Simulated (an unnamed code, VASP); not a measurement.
# HfS2 in two plane-wave programs, part 3 of 3

Aim: how closely do two programs agree when they are given the same cell, functional and k mesh? The cell is taken from a series of runs on this material, whose earlier steps may have relaxed, scaled, displaced or heated it; both programs get it as it stands.

VASP 6.6.1 and the unnamed code.

So far: The structure; VASP: zone-centre phonons, LDA, pair 1; the unnamed code: zone-centre phonons, LDA, pair 1.

### Step 4. Comparison

Known differences besides the potentials themselves: the two LDA forms differ slightly; fixed occupations in the unnamed code, narrow Gaussian smearing in VASP; VASP's response is taken on the typed mesh, the unnamed code refines its own for the field response alone; the data sets hold 38 valence electrons in the unnamed code (on its PAW soft_1 files) and 22 in VASP; the cutoff is 260 eV in the unnamed code and 500 eV in VASP; VASP's log shows a relativistic correction to its local exchange, the unnamed code's none; the unnamed code's log warns that its cutoff lies below the recommended one. Total energies have different zeros and are not compared.

Both answers:

```
                                     quantity  unnamed  VASP  difference
                                        ε∞ xx   12.20  15.13    -19.39 %
                                        ε∞ yy   12.20  15.13    -19.39 %
                                        ε∞ zz    6.74   6.86     -1.71 %
Born charge of Hf1 (mean of the diagonal) (e)    5.33   6.06       -0.73
 Born charge of S2 (mean of the diagonal) (e)   -2.66  -3.03       +0.36
                   optical mode 1 to 2 (cm⁻¹)   141.3  140.9     +0.34 %
                   optical mode 3 to 4 (cm⁻¹)   264.4  262.1     +0.89 %
                        optical mode 5 (cm⁻¹)   306.9  307.0     -0.02 %
                        optical mode 6 (cm⁻¹)   334.2  332.8     +0.43 %
```

Modes are paired by rising frequency, not by their patterns, so a pair may set unlike modes beside each other; they are those without the splitting of longitudinal modes.

### Step 5. VASP: zone-centre phonons, LDA, pair 2

Second derivatives magnify differences that forces hide, and they need a tight electronic threshold. The cell compared in this pair holds 63.29 Å³, against 62.36 Å³ for the pair before.

Input file INCAR:

```
SYSTEM = HfS2
PREC = Accurate
ENCUT = 500
EDIFF = 1E-08
NELM = 120
ISMEAR = 0
SIGMA = 0.01
LREAL = .FALSE.
ALGO = Normal
GGA = CA
NBANDS = 17
LASPH = .TRUE.
LORBIT = 11
LWAVE = .FALSE.
LCHARG = .FALSE.
ISIF = 2
IBRION = 8
LEPSILON = .TRUE.
GGA_COMPAT = .FALSE.
EFERMI = MIDGAP
KPAR = 2
```

Input file POSCAR:

```
HfS2
1.0
    3.5677531655      0.0000000000      0.0000000000
   -1.7838765828      3.0897648758      0.0000000000
    0.0000000000      0.0000000000      5.7415515212
Hf S
1 2
Direct
    0.0000000000      0.0000000000      0.0000000000
    0.6666666667      0.3333333333      0.7484996300
    0.3333333333      0.6666666667      0.2515003700
```

Input file KPOINTS:

```
Automatic mesh
0
Gamma
6 6 4
0 0 0
```

PAW data sets: Hf_pv and S (LDA family, release 64).

Launch:

```sh
$ mpirun -np 2 vasp_std
```

Numbers of over 12 decimals in the logs are rounded to 6 here.

Log:

```text
[... set-up lines as in an earlier step ...]
 entering main loop
       N       E                     dE             d eps       ncg     rms          rms(c)
DAV:   1     0.864407778612E+02    0.86441E+02   -0.10775E+04   816   0.112E+03
DAV:   2    -0.216418559934E+02   -0.10808E+03   -0.10547E+03  1062   0.241E+02
DAV:   3    -0.265160696594E+02   -0.48742E+01   -0.48589E+01  1092   0.447E+01
DAV:   4    -0.265709204456E+02   -0.54851E-01   -0.54829E-01  1102   0.540E+00
[...]
DAV:  13    -0.248611404603E+02   -0.75896E-06   -0.80696E-06  1099   0.176E-02    0.653E-03
DAV:  14    -0.248611404584E+02    0.18872E-08   -0.15466E-07  1048   0.268E-03    0.563E-03
DAV:  15    -0.248611404495E+02    0.89137E-08   -0.32892E-08   963   0.107E-03
   1 F= -.24861140E+02 E0= -.24861140E+02  d E =0.000000E+00
 Linear response reoptimize wavefunctions to high precision
DAV:   1    -0.248611404494E+02    0.54342E-10   -0.95084E-09   976   0.515E-04
DAV:   2    -0.248611404496E+02   -0.10778E-09   -0.18379E-10   529   0.999E-05
[...]
RMM:  15    -0.103638114556E+00    0.51962E-08    0.82253E-08  4846   0.124E-04    0.813E-06
 first order change of Fermi-energy  -0.27722E-04
 force on displaced ion       2 direction 1 :  -4.868  -0.000  -0.001
 Born effective charge ion    2 direction 1 :  -4.156   0.000   0.000
 Linear response progress:
  Degree of freedom:   4/  4
       N       E                     dE             d eps       ncg     rms          rms(c)
RMM:   1    -0.123373749232E+00   -0.12337E+00    0.36710E-02  1943   0.192E+00
RMM:   2    -0.123392492724E+00   -0.18743E-04   -0.26044E-03  1323   0.328E-01    0.632E-01
RMM:   3    -0.123587613353E+00   -0.19512E-03   -0.78592E-04  1366   0.104E-01    0.333E-01
RMM:   4    -0.123835496669E+00   -0.24788E-03   -0.13336E-04  1414   0.485E-02    0.814E-02
[...]
RMM:  12    -0.123825936461E+00   -0.39944E-07   -0.61252E-08  1612   0.173E-04    0.494E-06
RMM:  13    -0.123825935253E+00    0.12082E-08    0.17102E-07  1632   0.164E-04    0.405E-06
RMM:  14    -0.123825945228E+00   -0.99756E-08    0.49506E-08  1596   0.163E-04    0.276E-06
 first order change of Fermi-energy  -0.12312E+00
 force on displaced ion       2 direction 3 :   0.000  -0.000 -10.453
 Born effective charge ion    2 direction 3 :   0.000   0.000  -1.073
 Born effective charges drift removed
 Linear response finished
```

Parts of OUTCAR (step 5):

```text
  Total       -0.3124106     -0.3124106     -0.3989357      0.0000000      0.0000000      0.0000000
  in kB       -7.9083687     -7.9083687    -10.0986657      0.0000000      0.0000000      0.0000000
  external PRESSURE =      -8.6384677 kB  Pullay stress =       0.0000000 kB

 POSITION                                       TOTAL-FORCE (eV/Angst)
 -----------------------------------------------------------------------------------
      0.00000      0.00000      0.00000        -0.000000      0.000000      0.000000
      1.78388      1.02992      4.29755         0.000000     -0.000000      0.070672
     -0.00000      2.05984      1.44400        -0.000000      0.000000     -0.070672
 -----------------------------------------------------------------------------------
    total drift:                                0.000000     -0.000000     -0.000000

 MACROSCOPIC STATIC DIELECTRIC TENSOR (including local field effects in DFT)
 ------------------------------------------------------
          14.746623    -0.000000    -0.000000
          -0.000000    14.746623     0.000000
          -0.000000     0.000000     6.469574
 ------------------------------------------------------

 MACROSCOPIC STATIC DIELECTRIC TENSOR IONIC CONTRIBUTION
 ------------------------------------------------------
          53.364389    -0.000000    -0.000000
          -0.000000    53.364389    -0.000000
          -0.000000    -0.000000     0.804208
 ------------------------------------------------------

[... 1 part as in an earlier step ...]

[... 1 further part left out ...]
```

### Step 6. The unnamed code: zone-centre phonons, LDA, pair 2

The same cell, functional (in two slightly different forms) and mesh now go to the unnamed code.

The cell is taken from a series of runs on this material, whose earlier steps may have relaxed, scaled, displaced or heated it; both programs get it as it stands.

Input file input.yaml:

```yaml
crystal:
  lattice:
    - [3.5677531655, 0.0, 0.0]
    - [-1.7838765828, 3.0897648758, 0.0]
    - [0.0, 0.0, 5.7415515212]
  atoms:
    - { symbol: Hf, position: [0.0, 0.0, 0.0] }
    - { symbol: S, position: [0.6666666667, 0.3333333333, 0.74849963] }
    - { symbol: S, position: [0.3333333333, 0.6666666667, 0.25150037] }
kpoints:
  mp_grid: { grid: [6, 6, 4] }
hamiltonian:
  xc: lda
  pseudopotentials: { kind: paw, paw: { folder: soft_1 }, xc_functional: pbe }
scf:
  occupations: { method: fixed }
output:
  eigenvalues: true
basis:
  ecutwfc: 260.0
phonons:
  method: dfpt
  dielectric: true
  rigid_motions: translations
```

Launch:

```sh
$ dft run input.yaml --threads 4 --pin off --max-ram 8192MiB --backend cpu --events-out ev --progress --plain --runs-dir out
```

Log:

```text
[...]
Crystal: 3 atoms, lattice volume = 63.292 Å³
Basis set: ecut = 260 eV, 603 PW (Γ), exchange–correlation on 40×40×64 points (8 copies of the dense FFT grid, shifted against one another)
Bands: 23, of which v1, the nominal top of the filled ones, is band 19 counted from 1 (18 counted from 0)
Symmetry: 12 space group operations
[...]
optical modes at Γ + LO–TO along q̂ = [1.0000, 0.0000, 0.0000]:
      ω (cm⁻¹)  modes    IR ((D/Å)²/amu)
[...]
optical modes at Γ + LO–TO along q̂ = [0.0000, 1.0000, 0.0000]:
      ω (cm⁻¹)  modes    IR ((D/Å)²/amu)
[...]
optical modes at Γ + LO–TO along q̂ = [0.0000, 0.0000, 1.0000]:
      ω (cm⁻¹)  modes    IR ((D/Å)²/amu)
        140.16      2            47.2266
        263.43      2             0.0000
        323.51      1             2.1029
        331.28      1             0.0000
[key lines of the parts left out:]
SCF converged after 11 iterations
Free energy (F): -17220.507073 eV
Fermi energy:    9.199483 eV
```

Wall time 3.6 min (4 threads of Intel Xeon at 2.50GHz (Skylake/Cascade Lake), shared host); peak memory 2.6 GiB.

### Step 7. Differences

What differs besides the data sets and the points named for the pairs above, as far as they apply: the data sets hold 38 valence electrons in the unnamed code (on its PAW soft_1 files) and 22 in VASP. Total energies have different zeros and are not compared.

Compared:

```
                                     quantity  unnamed  VASP  difference
                                        ε∞ xx   11.95  14.75    -18.94 %
                                        ε∞ yy   11.95  14.75    -18.94 %
                                        ε∞ zz    6.38   6.47     -1.38 %
Born charge of Hf1 (mean of the diagonal) (e)    5.32   6.01       -0.69
 Born charge of S2 (mean of the diagonal) (e)   -2.66  -3.00       +0.34
                   optical mode 1 to 2 (cm⁻¹)   140.2  139.6     +0.40 %
                   optical mode 3 to 4 (cm⁻¹)   263.4  261.2     +0.85 %
                        optical mode 5 (cm⁻¹)   305.9  305.6     +0.09 %
                        optical mode 6 (cm⁻¹)   331.3  329.6     +0.52 %
```

Modes are paired by rising frequency, not by their patterns, so a pair may set unlike modes beside each other; they are those without the splitting of longitudinal modes.

### Step 8. What came out

| Quantity | Value |
| --- | --- |
| difference in ε∞ xx (zone-centre phonons, LDA, pair 1) | -19 % |
| difference in ε∞ xx (zone-centre phonons, LDA, pair 2) | -19 % |

The difference in ε∞ xx is -19 % (zone-centre phonons, LDA, pair 1), beyond the 5 % picked in this series as the mark of a large difference. The data sets hold unlike numbers of valence electrons (38 in the unnamed code and 22 in VASP), so part of the differences may come from the potentials. What causes the difference of the zone-centre phonons, LDA, pair 1 pair stays open here; the unnamed code's own log doubts the convergence of this run. What causes the difference of the zone-centre phonons, LDA, pair 2 pair stays open here; the unnamed code's own log doubts the convergence of this run. How closely two codes agree says nothing of how well the functional describes the real material.

### Rerun: too coarse a k mesh for the dielectric tensor

The dielectric tensor of VASP's phonon run in step 5 comes from a 6×6×4 mesh. It converges far more slowly with the k mesh than the energy does, because the transitions with the least energy weigh most and often lie in a small part of the zone. VASP doesn't warn of that, so only denser meshes can show it.

The rerun has a denser mesh (without the modes, to save time). Changes to INCAR:

```diff
-IBRION = 8
```

KPOINTS:

```
Automatic mesh
0
Gamma
24 24 16
0 0 0
```

VASP rounds the bands to 24 for these ranks. The runs of the test:

| run | k mesh | ε∞ xx | ε∞ zz |
| --- | --- | --- | --- |
| first run | 6×6×4 | 14.747 | 6.470 |
| the same again | 6×6×4 | 14.747 | 6.470 |
| test | 9×9×6 | 12.524 | 6.362 |
| test | 12×12×8 | 11.959 | 6.352 |
| test | 18×18×12 | 11.788 | 6.350 |
| rerun | 24×24×16 | 11.779 | 6.350 |

The last step of the series changes these results by at most 0.009 in ε∞, which is about how well the rerun is converged in this setting. The first run was on 2 MPI ranks of Intel Xeon 6975P-C (Granite Rapids), shared host. The new runs used another build of VASP 6.6.1, on 16 MPI ranks of AMD EPYC (Zen 3) in a virtual machine, shared host.

The same test was made on these other runs of the study:

| run | quantity | first | rerun |
| --- | --- | --- | --- |
| LDA phonon run, first cell vector 3.560 Å, rerun on 24×24×16 | ε∞ xx | 15.132 | 12.021 |
|  | ε∞ zz | 6.862 | 6.708 |

ε∞ xx goes from 14.747 to 11.779 (-20.1 %). The new values replace the first ones. Whatever else rests on the first run is still printed as it gave it, and may be off too.

Beside the unnamed code, whose run is unchanged and keeps its own mesh (differences are the unnamed code less VASP):

| quantity | unnamed code | VASP, first | VASP, rerun | difference, first | difference, rerun |
| --- | --- | --- | --- | --- | --- |
| ε∞ xx, LDA phonon run, first cell vector 3.560 Å | 12.198 | 15.132 | 12.021 | -2.934 | +0.177 |
| ε∞ zz, LDA phonon run, first cell vector 3.560 Å | 6.745 | 6.862 | 6.708 | -0.117 | +0.036 |
| mean Born charge of the first Hf (e), LDA phonon run, first cell vector 3.560 Å | 5.328 | 6.056 | 5.308 | -0.727 | +0.020 |
| mean Born charge of the first S (e), LDA phonon run, first cell vector 3.560 Å | -2.664 | -3.028 | -2.654 | +0.364 | -0.010 |
| ε∞ xx, LDA phonon run, first cell vector 3.568 Å (step 5) | 11.954 | 14.747 | 11.779 | -2.792 | +0.175 |
| ε∞ zz, LDA phonon run, first cell vector 3.568 Å (step 5) | 6.380 | 6.470 | 6.350 | -0.089 | +0.030 |
| mean Born charge of the first Hf (e), LDA phonon run, first cell vector 3.568 Å (step 5) | 5.324 | 6.009 | 5.287 | -0.686 | +0.036 |
| mean Born charge of the first S (e), LDA phonon run, first cell vector 3.568 Å (step 5) | -2.662 | -3.005 | -2.644 | +0.343 | -0.018 |

The rerun lies closer to the unnamed code in every row, so VASP's set-up was at least part of the first difference there.

[Lines on the potential files, build, host, timing and source positions are cut from VASP's logs without a mark.]

[Logs are printed without paths, hosts, clocks, repeated set-up lines and the standing remarks that a program may print on its own settings, such as how far it seeks lower states.]

[Hosts, paths, dates, database ids (printed as entryN), source tags and the programs' standing remarks are cut or masked in the printed files.]

[VASP runs that did not converge can be left out without a line of their own.]
